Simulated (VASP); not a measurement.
# Ir (P6_3/mmc) in VASP: notebook, part 2 of 2

VASP 6.6.1. The steps go on from the part before.

## Step 4: Relaxation of cell and atoms, PBEsol

This run uses another cell than the first one, of 13.05 Å³/atom.

Input file INCAR:

```
SYSTEM = Ir
PREC     = Accurate       ! precision mode
ENCUT    = 600            ! plane-wave cutoff, eV
EDIFF    = 1E-6           ! SCF threshold, eV
ISMEAR   = 0              ! smearing method
SIGMA    = 0.1            ! smearing width, eV
LREAL    = .False.        ! projectors in reciprocal space
LASPH    = .True.         ! aspherical terms in the spheres
NELM     = 100            ! most SCF steps
ALGO     = Normal         ! electronic algorithm
ISIF     = 3              ! what is computed and relaxed
LWAVE    = .False.        ! write WAVECAR
LCHARG   = .False.        ! write CHGCAR
GGA      = PS             ! functional
IBRION   = 2              ! ionic algorithm
NSW      = 80             ! ionic steps
EDIFFG   = -0.05          ! ionic threshold
```

Input file KPOINTS:

```
regular mesh
0
Gamma
  12 12 4
  0 0 0
```

Input file POSCAR:

```
Ir
1.0
    2.6484619994      0.0000000000      0.0000000000
   -1.3242309997      2.2936353724      0.0000000000
    0.0000000000      0.0000000000      8.5917576139
Ir
4
Direct
    0.0000000000      0.0000000000      0.0000000000
    0.3333333333      0.6666666667      0.2500000000
    0.0000000000      0.0000000000      0.5000000000
    0.6666666667      0.3333333333      0.7500000000
```

Potentials or basis: VASP PAW PBE potentials, release 64 (Ir).

Run with:

```console
> cat potpaw_PBE.64/Ir/POTCAR > POTCAR
> mpirun -np 1 vasp_std > vasp.out
```

OUTCAR:

```text
SYSTEM = Ir
   PREC = Accurate
   ENCUT = 600
   EDIFF = 1E-6
   ISMEAR = 0
   LREAL = .False.
   LASPH = .True.
   NELM = 100
   ISIF = 3
   GGA = PS
   IBRION = 2
   NSW = 80
   EDIFFG = -0.05

 ion  position               nearest neighbor table
   1  0.000  0.000  0.000-   2 2.64   4 2.64   2 2.64   4 2.64   4 2.64   2 2.64
   2  0.333  0.667  0.250-   1 2.64   3 2.64   1 2.64   3 2.64   1 2.64   3 2.64
   3  0.000  0.000  0.500-   2 2.64   4 2.64   2 2.64   4 2.64   4 2.64   2 2.64
   4  0.667  0.333  0.750-   1 2.64   3 2.64   1 2.64   3 2.64   1 2.64   3 2.64

  LATTYP: Found a hexagonal cell.
 ALAT       =     2.6484619994
 C/A-ratio  =     3.2440554616

  Lattice vectors:

 A1 = (   2.6484619994,   0.0000000000,   0.0000000000)
 A2 = (  -1.3242309997,   2.2936353724,   0.0000000000)
 A3 = (   0.0000000000,   0.0000000000,   8.5917576139)

Analysis of symmetry for initial positions (statically):
=====================================================================
 Subroutine PRICEL returns:
 Original cell was already a primitive cell.

 Routine SETGRP: Setting up the symmetry group for a
 hexagonal supercell.

 Subroutine GETGRP returns: Found 24 space group operations
 (whereof 12 operations were pure point group operations)
 out of a pool of 24 trial point group operations.

The static configuration has the point symmetry D_3d.
 The point group associated with its full space group is D_6h.

Analysis of symmetry for dynamics (positions and initial velocities):
=====================================================================
 Subroutine PRICEL returns:
 Original cell was already a primitive cell.

 Routine SETGRP: Setting up the symmetry group for a
 hexagonal supercell.

 Subroutine GETGRP returns: Found 24 space group operations
 (whereof 12 operations were pure point group operations)
 out of a pool of 24 trial point group operations.

The dynamic configuration has the point symmetry D_3d.
 The point group associated with its full space group is D_6h.
[... 142 lines left out ...]

--------------------------------------- Ionic step        1  -------------------------------------------

 number of electron      35.9999997 magnetization

 Free energy of the ion-electron system (eV)
  ---------------------------------------------------
  ext. energy  EPLUGINS =         0.00000000
  ---------------------------------------------------
  free energy    TOTEN  =       -38.71404158 eV

  energy without entropy =      -38.69626454  energy(sigma->0) =      -38.70515306

------------------------ aborting loop because EDIFF is reached ----------------------------------------

  FORCE on cell =-STRESS in cart. coord.  units (eV):
  Direction    XX          YY          ZZ          XY          YZ          ZX
  --------------------------------------------------------------------------------------
  -------------------------------------------------------------------------------------
  Total       11.5787381     11.5787381     13.1005816      0.0000000      0.0000000      0.0000000
  in kB      355.4443983    355.4443983    402.1619867      0.0000000      0.0000000      0.0000000
  external PRESSURE =     371.0169277 kB  Pullay stress =       0.0000000 kB
[... 25 lines left out ...]
--------------------------------------- Ionic step        2  -------------------------------------------

 number of electron      35.9999999 magnetization

 E-fermi :   5.3834     XC(G=0): -12.2447

 val. band max:        5.3796832905   @ k =   0.3333   0.1667   0.5000
 cond. band min:       5.3857312264   @ k =   0.5000  -0.0000   0.2500
 fundamental gap:      0.0060479359
 Fermi energy:         5.3833678230

 k-point     1 :       0.0000    0.0000    0.0000
  band No.  band energies     occupation
      1      -2.6116      2.00000
      2      -0.9287      2.00000
      3      -0.9060      2.00000
      4       0.1516      2.00000
      5       2.7326      2.00000
      6       2.7573      2.00000
[... 660 lines left out ...]
  FREE ENERGIE OF THE ION-ELECTRON SYSTEM (eV)
  ---------------------------------------------------
  free  energy   TOTEN  =       -39.1578786192 eV

  energy  without entropy=      -39.1373937309  energy(sigma->0) =      -39.14763618

[... ionic steps 4 to 7 ...]

--------------------------------------- Ionic step        8  -------------------------------------------

 number of electron      36.0000005 magnetization

------------------------ aborting loop because EDIFF is reached ----------------------------------------
[... 71 lines left out ...]
--------------------------------------- Ionic step       10  -------------------------------------------

 number of electron      36.0000005 magnetization

 Free energy of the ion-electron system (eV)
  ---------------------------------------------------
  ext. energy  EPLUGINS =         0.00000000
  ---------------------------------------------------
  free energy    TOTEN  =       -39.17071509 eV

  energy without entropy =      -39.15028851  energy(sigma->0) =      -39.16050180

 E-fermi :  10.2623     XC(G=0): -14.1182

 val. band max:       10.2596183160   @ k =   0.3333  -0.0000   0.0000
 cond. band min:      10.2863641081   @ k =   0.2500  -0.0000   0.2500
 fundamental gap:      0.0267457921
 Fermi energy:        10.2623270150

 k-point     1 :       0.0000    0.0000    0.0000
  band No.  band energies     occupation
      1      -0.9267      2.00000
      2       1.2724      2.00000
      3       1.3222      2.00000
      4       2.1229      2.00000
      5       5.8529      2.00000
      6       5.8944      2.00000
[... 622 lines left out ...]
  FREE ENERGIE OF THE ION-ELECTRON SYSTEM (eV)
  ---------------------------------------------------
  free  energy   TOTEN  =       -39.1707150908 eV

  energy  without entropy=      -39.1502885064  energy(sigma->0) =      -39.16050180

 reached required accuracy - stopping structural energy minimisation
```

OSZICAR:

```text
N       E                     dE             d eps       ncg     rms          rms(c)
DAV:   1     0.424608431152E+03    0.42461E+03   -0.18290E+04  2508   0.187E+03
DAV:   2    -0.116667926644E+02   -0.43628E+03   -0.42101E+03  2538   0.516E+02
DAV:   3    -0.395636672157E+02   -0.27897E+02   -0.26245E+02  3440   0.132E+02
[... 90 lines left out ...]
DAV:   2    -0.391711023297E+02    0.30972E-02   -0.68926E-03  2538   0.876E-01    0.207E-01
DAV:   3    -0.391707090358E+02    0.39329E-03   -0.20170E-03  3296   0.435E-01    0.566E-02
DAV:   4    -0.391707160056E+02   -0.69698E-05   -0.87022E-05  2630   0.911E-02    0.130E-02
DAV:   5    -0.391707148502E+02    0.11554E-05   -0.13196E-05  3258   0.324E-02    0.220E-03
DAV:   6    -0.391707150908E+02   -0.24056E-06   -0.28418E-07  1296   0.442E-03
  10 F= -.39170715E+02 E0= -.39160502E+02  d E =-.154404E-03
```

CONTCAR:

```text
Ir
   1.00000000000000
     2.7126202583922705    0.0000000000000000    0.0000000000000000
    -1.3563101291961353    2.3491980545471161   -0.0000000000000000
     0.0000000000000000   -0.0000000000000000    8.8558576759923575
  Ir
     4
Direct
     0.0000000000000000    0.0000000000000000    0.0000000000000000
     0.3333333332999970    0.6666666667000030    0.2500000000000000
     0.0000000000000000    0.0000000000000000    0.5000000000000000
     0.6666666667000030    0.3333333332999970    0.7500000000000000

  0.00000000E+00  0.00000000E+00  0.00000000E+00
  0.00000000E+00  0.00000000E+00  0.00000000E+00
  0.00000000E+00  0.00000000E+00  0.00000000E+00
  0.00000000E+00  0.00000000E+00  0.00000000E+00
```

Run time: 3.2 min. Hardware: 1 thread of Intel Xeon 6975P-C (Granite Rapids), shared host; peak memory 0.24 GiB.

Results:

- Free energy: -39.1707 eV
- Relaxed volume: 14.11 Å³/atom
- Relaxed cell: a = 2.713 Å, b = 2.713 Å, c = 8.856 Å, α = 90.00°, β = 90.00°, γ = 120.00°
- Space group after relaxing (to 0.1 Å): P6_3/mmc (No. 194)
- Pressure after relaxing: 0.0 GPa

Final structure:
```cif
data_structure
_symmetry_space_group_name_H-M 'P 1'
_symmetry_Int_Tables_number 1
_cell_length_a 2.7126
_cell_length_b 2.7126
_cell_length_c 8.8559
_cell_angle_alpha 90.000
_cell_angle_beta 90.000
_cell_angle_gamma 120.000
_cell_volume 56.43
loop_
_atom_site_label
_atom_site_type_symbol
_atom_site_fract_x
_atom_site_fract_y
_atom_site_fract_z
_atom_site_occupancy
Ir1 Ir 0.00000 0.00000 0.00000 1
Ir2 Ir 0.33333 0.66667 0.25000 1
Ir3 Ir 0.00000 0.00000 0.50000 1
Ir4 Ir 0.66667 0.33333 0.75000 1
```

Caveat: the highest band isn't always empty, so the run may have too few bands; the PAW data sets were made with another functional, which shifts forces and pressure a little; spin-orbit coupling is left out, which moves the levels of the heavy elements.

## Step 5: Summary

| task | cell | k mesh | cutoff (eV) | gap on the mesh (eV) | pressure (GPa) |
| --- | --- | --- | --- | --- | --- |
| single point | a = 2.710, b = 2.710, c = 8.846 Å, angles 90.0, 90.0, 120.0°, 4 atoms | 12 × 12 × 4 | 520 | none | 1.3 |
| single point | a = 2.711, b = 2.711, c = 8.847 Å, angles 90.0, 90.0, 120.0°, 4 atoms | 18 × 18 × 6 | 520 | none | 1.4 |
| relaxation of cell and atoms | relaxed from a = 2.648, b = 2.648, c = 8.592 Å, angles 90.0, 90.0, 120.0°, 4 atoms | 12 × 12 × 4 | 600 | - | 0.0 |

Alike in all rows: level PBEsol; potentials or basis VASP PAW PBE potentials, release 64 (Ir); no spin polarisation; smearing gaussian 0.1 eV.

Caveats: the PAW data sets were made with another functional, which shifts forces and pressure a little; spin-orbit coupling is left out, which moves the levels of the heavy elements; the highest band isn't always empty, so the run may have too few bands (at least some runs).

Absolute energies hang on the potentials; compare differences alone.

Follow-up:

The output of one of the VASP runs behind these results (Ir, PBEsol, 12×12×4 mesh) holds a warning:

```
Your highest band is occupied at some k-points! Unless you are
performing a calculation for an insulator or semiconductor, without
unoccupied bands, you have included TOO FEW BANDS!! Please increase
the parameter NBANDS in file INCAR to ensure that the highest band
is unoccupied at all k-points. It is always recommended to include
a few unoccupied bands to accelerate the convergence of
molecular-dynamics runs (even for insulators or semiconductors),
since the presence of unoccupied bands improves wavefunction
prediction and helps to suppress 'band-crossings'.
```

With 22 bands the highest one wasn't always empty. A run without an empty band can't tell whether further states should be occupied, and if they should, its results are off.

The run was repeated with this line in the INCAR, and nothing else changed:

```
NBANDS = 31
```

The warning no longer appears.

|  | first run | second run |
| --- | --- | --- |
| energy per atom, σ → 0 (eV) | -9.7901 | -9.7901 |
| relaxed volume per atom (Å³) | 14.11 | 14.11 |
| relaxed length of the first cell vector (Å) | 2.713 | 2.713 |
| relaxed length of the third cell vector (Å) | 8.856 | 8.856 |

Here the values hardly move, which could only be known by checking.

Both runs used VASP 6.6.1, the later one in a build with local bug fixes. The second took 225 s on one core of an Intel Xeon 6975P-C, on a shared host.
